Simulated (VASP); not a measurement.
# Ta2O5: excitons from the Bethe-Salpeter equation, part 3 of 5

Wanted: the lowest vertical excitons of Ta2O5 and its absorption. The cell has space group Pmmm. The start is a cell from a database of measured crystal structures.

VASP 6.6.1, plane waves and PAW; the level of theory is named at each step.

So far. Step 2 (Ground state): The cell has a gap of 0.114 eV on mesh and path and a pressure of -5.3 GPa, which holds the misfit of the given cell and coordinates with this functional, and any error of cutoff, mesh and data sets. Spin-orbit coupling is left out, which can shift or reorder these edges. Forces of up to 0.83 eV/Å remain in these settings. Step 3 (Empty bands): WAVECAR now holds 208 bands for 56 electrons.

## 4. G0W0

This step: G0W0 on LDA; plane waves and PAW (Ta_sv_GW, O_GW) (VASP 6.6.1).

One pass of GW corrects the levels to first order, with G and W from the starting orbitals. LWAVE keeps the quasiparticle levels in WAVECAR, and the W files hold the screened interaction for the next step.

Input file INCAR:

```
SYSTEM = Ta2O5
PREC = Accurate
ENCUT = 440
ISMEAR = 0
SIGMA = 0.01
LREAL = .FALSE.
GGA = CA
NBANDS = 208
LASPH = .TRUE.
ALGO = EVGW0
NELMGW = 1
ENCUTGW = 100
NOMEGA = 48
PRECFOCK = Fast
NBANDSGW = 40
LWAVE = .TRUE.
LCHARG = .FALSE.
```

Input file POSCAR:

```
Ta2O5
1.0
    3.6770000000      0.0000000000      0.0000000000
    0.0000000000      3.8970000000      0.0000000000
    0.0000000000      0.0000000000      6.2170000000
Ta O
2 5
Direct
    0.5000000000      0.0000000000      0.5000000000
    0.0000000000      0.0000000000      0.0000000000
    0.0000000000      0.0000000000      0.3190000000
    0.0000000000      0.0000000000      0.6810000000
    0.5000000000      0.5000000000      0.5000000000
    0.5000000000      0.0000000000      0.0000000000
    0.0000000000      0.5000000000      0.0000000000
```

Input file KPOINTS:

```
Automatic mesh
0
Gamma
6 6 4
0 0 0
```

PAW data sets: Ta_sv_GW and O_GW (LDA family, release 64).

Launch:

```bash
mpirun -np 8 vasp_std
```

The program printed:

```text
[banner, memory and clock lines left out]
running    8 mpi-ranks, on    1 nodes
 distrk:  each k-point on    8 cores,    1 groups
 distr:  one band on    1 cores,    8 groups

 POSCAR found type information on POSCAR TaO
 POSCAR found :  2 types and       7 ions
 [... a notice as in an earlier step ...]

|                                                                             |
|           W    W    AA    RRRRR   N    N  II  N    N   GGGG   !!!           |
|           W    W   A  A   R    R  NN   N  II  NN   N  G    G  !!!           |
|           W    W  A    A  R    R  N N  N  II  N N  N  G       !!!           |
|           W WW W  AAAAAA  RRRRR   N  N N  II  N  N N  G  GGG   !            |
|           WW  WW  A    A  R   R   N   NN  II  N   NN  G    G                |
|           W    W  A    A  R    R  N    N  II  N    N   GGGG   !!!           |
|                                                                             |
|     The default for ENCUTGWSOFT is different in this version of VASP.       |
|     please manually set ENCUTGWSOFT =100 in the INCAR file.                 |
|                                                                             |

 LDA part: xc-table for (Slater(with rela. corr.)+CA(PZ))
 , standard interpolation
 found WAVECAR, reading the header
 POSCAR, INCAR and KPOINTS ok, starting setup
 FFT: planning ... GRIDC
 FFT: planning ... GRID_SOFT
 FFT: planning ... GRID
 reading WAVECAR
 the WAVECAR file was read successfully
 initial charge from wavefunction
 available memory per node:     90.11 GB, setting MAXMEM to     92268

 The Fermi energy was updated, please check that it is located mid-gap
 values below the HOMO (VB) or above the LUMO (CB) will cause erroneous energies
 E-fermi :   4.3709

 calculate exact exchange contribution
 the WAVEDER file was read successfully
|                                                                             |
|           W    W    AA    RRRRR   N    N  II  N    N   GGGG   !!!           |
|           W    W   A  A   R    R  NN   N  II  NN   N  G    G  !!!           |
|           W    W  A    A  R    R  N N  N  II  N N  N  G       !!!           |
|           W WW W  AAAAAA  RRRRR   N  N N  II  N  N N  G  GGG   !            |
|           WW  WW  A    A  R   R   N   NN  II  N   NN  G    G                |
|           W    W  A    A  R    R  N    N  II  N    N   GGGG   !!!           |
|                                                                             |
|     Automatic setting of frequency mesh for GW failed. Frequency mesh       |
|     properly not suitable for determining QP energies. Consider             |
|     increasing number of kpoints.                                           |
|                                                                             |

energies w=
    0.000    0.000    1.047    0.000    2.091    0.000    3.125    0.000
    4.148    0.000    5.156    0.000    6.147    0.000    7.120    0.000
    8.075    0.000    9.012    0.000    9.932    0.000   10.837    0.000
   11.730    0.000   12.612    0.000   13.486    0.000   14.356    0.000
   15.225    0.000   16.096    0.000   16.974    0.000   17.862    0.000
   18.766    0.000   19.690    0.000   20.639    0.000   21.621    0.000
   22.642    0.000   23.710    0.000   24.835    0.000   26.028    0.000
   27.303    0.000   28.675    0.000   30.163    0.000   31.792    0.000
   33.591    0.000   35.597    0.000   37.859    0.000   40.441    0.000
   43.424    0.000   46.927    0.000   51.105    0.000   56.191    0.000
   62.522    0.000   70.632    0.000   81.392    0.000   96.343    0.000
  118.485    0.000  154.546    0.000  223.380    0.000  405.702    0.000
 responsefunction array rank=     216
 LDA part: xc-table for (Slater(with rela. corr.)+CA(PZ))
 , standard interpolation

 min. memory requirement per mpi rank    566.2 MB, per node   4529.8 MB

 allocating   6 responsefunctions rank=   216
 shmem allocating  48 responsefunctions rank=   216
 response function shared by NCSHMEM nodes    1
 Doing            6  frequencies on each core in blocks of           48
NQ=   1    0.0000    0.0000    0.0000,
|.........|.........|.........|.........|.........|.........|.........|.........
 performed       2250000 updates of chi_q(r,r)
[... 13 lines left out ...]
NQ=   5    0.0000    0.1667    0.0000,
|.........|.........|.........|.........|.........|.........|.........|.........
 performed      13245000 updates of chi_q(r,r)
 total number of BLAS operations       4168.77 Gflops
NQ=   6    0.1667    0.1667    0.0000,
|.........|.........|.........|.........|.........|.........|.........|.........
 performed      16560000 updates of chi_q(r,r)
 total number of BLAS operations       5219.05 Gflops
NQ=   7    0.3333    0.1667    0.0000,
|.........|.........|.........|.........|.........|.........|.........|.........
 performed      19875000 updates of chi_q(r,r)
 total number of BLAS operations       6279.92 Gflops
NQ=   8    0.5000    0.1667    0.0000,
|.........|.........|.........|.........|.........|.........|.........|.........
 performed      22790000 updates of chi_q(r,r)
 total number of BLAS operations       7212.99 Gflops
NQ=   9    0.0000    0.3333    0.0000,
|.........|.........|.........|.........|.........|.........|.........|.........
 performed      25705000 updates of chi_q(r,r)
 total number of BLAS operations       8072.90 Gflops
NQ=  10    0.1667    0.3333    0.0000,
|.........|.........|.........|.........|.........|.........|.........|.........
 performed      29020000 updates of chi_q(r,r)
 total number of BLAS operations       9144.40 Gflops
NQ=  11    0.3333    0.3333    0.0000,
|.........|.........|.........|.........|.........|.........|.........|.........
 performed      32335000 updates of chi_q(r,r)
 total number of BLAS operations      10291.83 Gflops
NQ=  12    0.5000    0.3333    0.0000,
|.........|.........|.........|.........|.........|.........|.........|.........
 performed      35250000 updates of chi_q(r,r)
 total number of BLAS operations      11262.60 Gflops
NQ=  13    0.0000    0.5000    0.0000,
|.........|.........|.........|.........|.........|.........|.........|.........
 performed      37500000 updates of chi_q(r,r)
 total number of BLAS operations      11940.12 Gflops
NQ=  14    0.1667    0.5000    0.0000,
|.........|.........|.........|.........|.........|.........|.........|.........
 performed      40415000 updates of chi_q(r,r)
 total number of BLAS operations      12891.94 Gflops
NQ=  15    0.3333    0.5000    0.0000,
|.........|.........|.........|.........|.........|.........|.........|.........
 performed      43330000 updates of chi_q(r,r)
 total number of BLAS operations      13920.65 Gflops
NQ=  16    0.5000    0.5000    0.0000,
|.........|.........|.........|.........|.........|.........|.........|.........
 performed      45580000 updates of chi_q(r,r)
 total number of BLAS operations      14699.48 Gflops
NQ=  17    0.0000    0.0000    0.2500,
|.........|.........|.........|.........|.........|.........|.........|.........
 performed      48495000 updates of chi_q(r,r)
 total number of BLAS operations      15595.60 Gflops
NQ=  18    0.1667    0.0000    0.2500,
|.........|.........|.........|.........|.........|.........|.........|.........
 performed      51810000 updates of chi_q(r,r)
 total number of BLAS operations      16667.10 Gflops
NQ=  19    0.3333    0.0000    0.2500,
|.........|.........|.........|.........|.........|.........|.........|.........
 performed      55125000 updates of chi_q(r,r)
 total number of BLAS operations      17770.82 Gflops
NQ=  20    0.5000    0.0000    0.2500,
|.........|.........|.........|.........|.........|.........|.........|.........
 performed      58040000 updates of chi_q(r,r)
 total number of BLAS operations      18760.72 Gflops
NQ=  21    0.0000    0.1667    0.2500,
|.........|.........|.........|.........|.........|.........|.........|.........
 performed      61621000 updates of chi_q(r,r)
 total number of BLAS operations      19929.81 Gflops
NQ=  22    0.1667    0.1667    0.2500,
|.........|.........|.........|.........|.........|.........|.........|.........
 performed      65468000 updates of chi_q(r,r)
 total number of BLAS operations      21161.07 Gflops
NQ=  23    0.3333    0.1667    0.2500,
|.........|.........|.........|.........|.........|.........|.........|.........
 performed      69315000 updates of chi_q(r,r)
 total number of BLAS operations      22429.54 Gflops
NQ=  24    0.5000    0.1667    0.2500,
|.........|.........|.........|.........|.........|.........|.........|.........
 performed      72896000 updates of chi_q(r,r)
 total number of BLAS operations      23575.61 Gflops
NQ=  25    0.0000    0.3333    0.2500,
|.........|.........|.........|.........|.........|.........|.........|.........
 performed      76477000 updates of chi_q(r,r)
 total number of BLAS operations      24642.85 Gflops
NQ=  26    0.1667    0.3333    0.2500,
|.........|.........|.........|.........|.........|.........|.........|.........
 performed      80324000 updates of chi_q(r,r)
 total number of BLAS operations      25936.44 Gflops
NQ=  27    0.3333    0.3333    0.2500,
|.........|.........|.........|.........|.........|.........|.........|.........
 performed      84171000 updates of chi_q(r,r)
 total number of BLAS operations      27242.68 Gflops
NQ=  28    0.5000    0.3333    0.2500,
|.........|.........|.........|.........|.........|.........|.........|.........
 performed      87752000 updates of chi_q(r,r)
 total number of BLAS operations      28506.21 Gflops
NQ=  29    0.0000    0.5000    0.2500,
|.........|.........|.........|.........|.........|.........|.........|.........
 performed      90667000 updates of chi_q(r,r)
 total number of BLAS operations      29348.30 Gflops
NQ=  30    0.1667    0.5000    0.2500,
|.........|.........|.........|.........|.........|.........|.........|.........
 performed      93982000 updates of chi_q(r,r)
 total number of BLAS operations      30430.49 Gflops
NQ=  31    0.3333    0.5000    0.2500,
|.........|.........|.........|.........|.........|.........|.........|.........
 performed      97297000 updates of chi_q(r,r)
 total number of BLAS operations      31555.96 Gflops
NQ=  32    0.5000    0.5000    0.2500,
|.........|.........|.........|.........|.........|.........|.........|.........
 performed     100212000 updates of chi_q(r,r)
 total number of BLAS operations      32604.36 Gflops
NQ=  33    0.0000    0.0000    0.5000,
|.........|.........|.........|.........|.........|.........|.........|.........
 performed     102462000 updates of chi_q(r,r)
 total number of BLAS operations      33338.91 Gflops
NQ=  34    0.1667    0.0000    0.5000,
|.........|.........|.........|.........|.........|.........|.........|.........
 performed     105377000 updates of chi_q(r,r)
 total number of BLAS operations      34290.73 Gflops
NQ=  35    0.3333    0.0000    0.5000,
|.........|.........|.........|.........|.........|.........|.........|.........
 performed     108292000 updates of chi_q(r,r)
 total number of BLAS operations      35299.94 Gflops
NQ=  36    0.5000    0.0000    0.5000,
|.........|.........|.........|.........|.........|.........|.........|.........
 performed     110542000 updates of chi_q(r,r)
 total number of BLAS operations      36020.02 Gflops
NQ=  37    0.0000    0.1667    0.5000,
|.........|.........|.........|.........|.........|.........|.........|.........
 performed     113457000 updates of chi_q(r,r)
 total number of BLAS operations      36971.84 Gflops
NQ=  38    0.1667    0.1667    0.5000,
|.........|.........|.........|.........|.........|.........|.........|.........
 performed     116772000 updates of chi_q(r,r)
 total number of BLAS operations      38054.03 Gflops
NQ=  39    0.3333    0.1667    0.5000,
|.........|.........|.........|.........|.........|.........|.........|.........
 performed     120087000 updates of chi_q(r,r)
 total number of BLAS operations      39136.21 Gflops
NQ=  40    0.5000    0.1667    0.5000,
|.........|.........|.........|.........|.........|.........|.........|.........
 performed     123002000 updates of chi_q(r,r)
 total number of BLAS operations      40069.28 Gflops
NQ=  41    0.0000    0.3333    0.5000,
|.........|.........|.........|.........|.........|.........|.........|.........
 performed     125917000 updates of chi_q(r,r)
 total number of BLAS operations      41021.11 Gflops
NQ=  42    0.1667    0.3333    0.5000,
|.........|.........|.........|.........|.........|.........|.........|.........
 performed     129232000 updates of chi_q(r,r)
 total number of BLAS operations      42081.97 Gflops
NQ=  43    0.3333    0.3333    0.5000,
|.........|.........|.........|.........|.........|.........|.........|.........
 performed     132547000 updates of chi_q(r,r)
 total number of BLAS operations      43207.44 Gflops
NQ=  44    0.5000    0.3333    0.5000,
|.........|.........|.........|.........|.........|.........|.........|.........
 performed     135462000 updates of chi_q(r,r)
 total number of BLAS operations      44216.65 Gflops
NQ=  45    0.0000    0.5000    0.5000,
|.........|.........|.........|.........|.........|.........|.........|.........
 performed     137712000 updates of chi_q(r,r)
 total number of BLAS operations      44936.72 Gflops
NQ=  46    0.1667    0.5000    0.5000,
|.........|.........|.........|.........|.........|.........|.........|.........
 performed     140627000 updates of chi_q(r,r)
 total number of BLAS operations      45832.84 Gflops
NQ=  47    0.3333    0.5000    0.5000,
|.........|.........|.........|.........|.........|.........|.........|.........
 performed     143542000 updates of chi_q(r,r)
 total number of BLAS operations      46728.96 Gflops
NQ=  48    0.5000    0.5000    0.5000,
|.........|.........|.........|.........|.........|.........|.........|.........
 performed     145792000 updates of chi_q(r,r)
 total number of BLAS operations      47507.80 Gflops
 resolving degeneracies of screened two electron integrals

 calculate QP shifts <psi_nk| G(iteration)W_0 |psi_nk>: iteration 1
 writing wavefunctions
 entering main loop
```

It took 77 min on 8 MPI ranks of AMD EPYC 7R43, shared host; peak memory 3.7 GiB.

Parts of OUTCAR (step 4):

```text
The static configuration has the point symmetry D_2h.

 Found     48 irreducible k-points:

   k-points           NKPTS =     48   k-points in BZ     NKDIM =    144   number of bands    NBANDS=    208

   NELECT =      56.0000    total number of electrons

 E-fermi :   4.3709

 QP shifts <psi_nk| G(iteration)W_0 |psi_nk>: iteration 1
 for sc-GW calculations column KS-energies equals QP-energies in previous step
 and V_xc(KS)=  KS-energies - (<T + V_ion + V_H > + <T+V_H+V_ion>^1  + <V_x>^1)
 k-point   1 :       0.0000    0.0000    0.0000
  band No.  KS-energies  QP-energies   sigma(KS)   V_xc(KS)     V^pw_x(r,r')   Z            occupation Imag(sigma)
    ...
     25       2.7192       2.4654     -20.0136     -19.6723     -24.5173       0.7439       2.0000       0.4621
     26       3.3820       3.1727     -19.9916     -19.7096     -24.3744       0.7423       2.0000       0.4450
     27       3.4721       3.1610     -21.1632     -20.7514     -25.7825       0.7555       2.0000       0.4224
     28       3.6547       3.3468     -20.1233     -19.7066     -24.7887       0.7391       2.0000       0.4806
     29       4.5166       5.6706     -12.4336     -13.9151      -7.8176       0.7789       0.0000      -0.3995
     30       4.9744       6.2296     -13.5782     -15.1696      -9.4169       0.7888       0.0000      -0.3290
     31       5.3701       6.6253     -14.1576     -15.7768     -10.0791       0.7752       0.0000      -0.3663
     32       6.3673       7.7913     -13.6735     -15.4538      -9.2934       0.7999       0.0000      -0.3333
    ...

 k-point   2 :       0.1667    0.0000    0.0000
  band No.  KS-energies  QP-energies   sigma(KS)   V_xc(KS)     V^pw_x(r,r')   Z            occupation Imag(sigma)
    ...
     25       2.4224       2.1636     -19.8368     -19.4897     -24.3442       0.7455       2.0000       0.4716
     26       3.2773       2.9496     -20.9015     -20.4693     -25.4292       0.7582       2.0000       0.4232
     27       3.2957       2.9195     -19.1339     -18.6222     -23.7700       0.7352       2.0000       0.5261
     28       3.3506       3.1196     -19.7751     -19.4634     -24.1394       0.7412       2.0000       0.4539
     29       4.8265       6.0226     -13.3534     -14.9029      -8.8587       0.7719       0.0000      -0.4147
     30       5.1626       6.3947     -13.9955     -15.5817      -9.9713       0.7768       0.0000      -0.3540
     31       5.4672       6.7065     -14.4505     -16.0424     -10.5989       0.7785       0.0000      -0.3301
     32       7.3495       8.8205     -14.5783     -16.4430     -10.2655       0.7889       0.0000      -0.3700
    ...

 k-point   3 :       0.3333    0.0000    0.0000
  band No.  KS-energies  QP-energies   sigma(KS)   V_xc(KS)     V^pw_x(r,r')   Z            occupation Imag(sigma)
    ...
     25       2.1363       1.8420     -19.7831     -19.3884     -24.4070       0.7458       2.0000       0.4888
     26       2.8929       2.4488     -18.3881     -17.7849     -23.0510       0.7364       2.0000       0.5723
     27       3.1262       2.7628     -20.8643     -20.3840     -25.4586       0.7566       2.0000       0.4334
     28       3.2605       3.0028     -19.4963     -19.1480     -23.8401       0.7399       2.0000       0.4658
     29       4.6954       5.8853     -13.4956     -15.0157      -9.5075       0.7828       0.0000      -0.3323
     30       4.7585       6.0051     -13.4700     -15.0883      -8.7948       0.7703       0.0000      -0.4267
     31       6.2554       7.5370     -15.3973     -17.0608     -11.6714       0.7705       0.0000      -0.3623
     32       7.8859       9.2838     -14.8869     -16.6726     -10.8816       0.7829       0.0000      -0.3539
    ...

[... 7 parts as in an earlier step ...]

[... 5 further parts left out ...]
```

This step gave:

```yaml
quasiparticle_gap_on_the_mesh: 1.523 eV
smallest_direct_quasiparticle_gap_on_the_mesh: 1.752 eV
gap_of_the_starting_orbitals_on_the_mesh: 0.1142 eV
```

GW takes the gap from 0.114 to 1.523 eV. Spin-orbit coupling is left out. The value holds for 208 bands, ENCUTGW = 100 eV and this mesh, and isn't shown to be converged in them. VASP warns that the automatic setting of its frequency mesh failed and advises more k points, so the value is in doubt.

## Rerun on a finer frequency grid

The log of the run of step 4 flags a fault:

```text
|     Automatic setting of frequency mesh for GW failed. Frequency mesh       |
|     properly not suitable for determining QP energies. Consider             |
|     increasing number of kpoints.                                           |
```

NOMEGA = 48 has to cover frequencies up to 406 eV, and near 10 eV its points are 0.90 eV apart. Its first step, 1.05 eV, is too large beside a starting gap of 0.11 eV. The warning suggests more k points, but the grid itself can be refined on the same mesh. A coarse grid also brings a wide broadening, because the default CSHIFT goes as OMEGAMAX/NOMEGA, and that shifts the quasiparticle levels.

The cure is more frequencies, with the end of the grid's dense part (OMEGAMAX) set by hand. CSHIFT is fixed as well, or the broadening would change with every grid. After a fresh ground state and empty bands, the GW step runs with these changes:

```diff
-NOMEGA = 48
+NOMEGA = 768
+MAXMEM = 1400
+OMEGAMAX = 30
+CSHIFT = 0.2
```

MAXMEM only caps each rank's memory. The series that tests it:

| run | NOMEGA | OMEGAMAX (eV) | CSHIFT (eV) | spacing near 10 eV (eV) | grid warning | gap (eV) | wall time |
| --- | --- | --- | --- | --- | --- | --- | --- |
| first run | 48 | default | default | 0.90 | yes | 1.523 | 77 min |
| the same again | 48 | default | default | 0.90 | yes | 1.524 | 27 min |
| test | 192 | 30 | 0.4 | 0.12 | yes | 1.227 | 29 min |
| test | 192 | 30 | 0.2 | 0.12 | yes | 1.194 | 20 min |
| test | 384 | 30 | 0.2 | 0.06 | yes | 1.188 | 25 min |
| rerun | 768 | 30 | 0.2 | 0.04 | no | 1.182 | 25 min |
| test | 768 | 30 | 0.1 | 0.04 | no | 1.164 | 29 min |

Doubling the grid from 384 to 768 points moves the gap by 7 meV, and the warning is gone. Halving the broadening from 0.4 to 0.2 eV moves it by 32 meV, and halving it again by 18 meV. So the frequency integration is now good to about 0.05 eV. Differences are taken before rounding. The first run was on 8 MPI ranks of AMD EPYC 7R43 (Zen 3), shared host. The new runs used another build of VASP 6.6.1, on 26 MPI ranks of AMD EPYC (Zen 4) in a virtual machine, shared host.

The quasiparticle gap on this mesh is 1.18 eV, not 1.52 eV: the first grid put it 0.34 eV (29 %) too high. The GW correction to the starting gap is +1.07 eV in place of +1.41 eV. The smallest direct gap goes from 1.75 to 1.37 eV. Anything else that rests on VASP's first quasiparticle levels still carries the first grid's error. Convergence in the bands, the response cutoff and the k mesh is a separate matter, which this test doesn't settle.

(Part 3 of 5 ends here.)

[Lines on the potential files, build, host, timing and source positions are cut from VASP's logs without a mark.]

[Logs are printed without paths, hosts, clocks, repeated set-up lines and the standing remarks that a program may print on its own settings, such as how far it seeks lower states.]

[Hosts, paths, dates, database ids (printed as entryN), source tags and the programs' standing remarks are cut or masked in the printed files.]

[Pressures printed for these runs are not shown converged in the cutoff: they can be off by several GPa and have the wrong sign.]

[In band tables of VASP the shares of atoms and orbitals are scaled to a sum of 1 inside the atoms' spheres.]
